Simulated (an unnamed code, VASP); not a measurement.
## MgO in VASP and in the unnamed code

Contents of INCAR:

```
PREC = Accurate
ENCUT = 600
EDIFF = 1E-6
ISMEAR = 0
SIGMA = 0.05
LREAL = F
LASPH = T
NELM = 120
ALGO = Normal
ISIF = 2
LWAVE = F
LCHARG = F
NBANDS = 24
GGA_COMPAT = F
```

Contents of KPOINTS:

```
Automatic mesh
0
Gamma
  12 12 6
```

POSCAR

```
MgO
1.0
    3.6804547285      0.0000000000      0.0000000000
   -1.8402273643      3.1873672923      0.0000000000
    0.0000000000      0.0000000000      3.7490278863
Mg O
2 2
Direct
    0.6666666667      0.3333333333      0.7500000000
    0.3333333333      0.6666666667      0.2500000000
    0.6666666667      0.3333333333      0.2500000000
    0.3333333333      0.6666666667      0.7500000000
```

Input for the unnamed code:

```yaml
crystal:
  lattice:
    - [3.6804547285, 0.0, 0.0]
    - [-1.8402273643, 3.1873672923, 0.0]
    - [0.0, 0.0, 3.7490278863]
  atoms:
    - { symbol: Mg, position: [0.6666666667, 0.3333333333, 0.75] }
    - { symbol: Mg, position: [0.3333333333, 0.6666666667, 0.25] }
    - { symbol: O, position: [0.6666666667, 0.3333333333, 0.25] }
    - { symbol: O, position: [0.3333333333, 0.6666666667, 0.75] }
basis:
  ecutwfc: 420
kpoints:
  mp_grid: { grid: [12, 12, 6] }
hamiltonian:
  xc: lda
scf:
  occupations: { method: gaussian, width: 0.05 }
output:
  forces: true
  stress: true
  eigenvalues: true
```

Alike in both runs: task single point; functional LDA; k mesh 12 × 12 × 6; occupations gaussian, width 0.05 eV; no spin polarisation.

|  | VASP | unnamed code |
| --- | --- | --- |
| version | VASP 6.6.1 | unnamed code |
| potentials or method | VASP PAW LDA potentials, release 64 (Mg_sv, O), cutoff 600 eV | scalar-relativistic, plane waves, PAW |
| valence electrons in the cell | 32 | 32 |

The unnamed code gave:

| Item | Value |
| --- | --- |
| gap on the k mesh at the Fermi level (eV) | 3.40 |
| least direct gap on the mesh (eV) | 3.49 |

Task: Which values does VASP return?

Result: gap on the k mesh at the Fermi level (eV): 3.41; least direct gap on the mesh (eV): 3.49.

LDA's correlation is that of Perdew and Zunger in VASP and of Perdew and Wang (1992) in the unnamed code.

Noted on VASP's run: the cutoff is short for stress, so the pressure is rough.

Refining the calculation:

There is a fault in the input of the VASP run above. ENCUT = 600 eV leaves little margin over the default cutoff (ENMAX) of the Mg_sv potential. An incomplete basis shows most in the stress, where it acts as a false pressure (Pulay stress), and so also in a relaxed cell. The usual choice for stresses is about 1.3 times the largest ENMAX.

So the calculation was run again with this line in the INCAR, and nothing else changed:

```
ENCUT = 650
```

|  | first run | second run |
| --- | --- | --- |
| pressure (GPa) | 5.80 | 5.48 |
| gap on the k mesh (eV) | 3.41 | 3.41 |

With the change the pressure falls by 0.32 GPa. As far as this setting goes, the second run's values are the better ones. The other settings and the input cell are as before, and weren't tested.

Both runs used VASP 6.6.1, the later one in a build with local bug fixes that don't change this comparison.

The programs were launched with these commands:

- VASP: `mpirun -np 1 vasp_std > vasp.out`
- unnamed code: `dft run input.yaml --threads 1 --pin off --max-ram 2560MiB --backend cpu --events-out ev --progress --plain --runs-dir out`
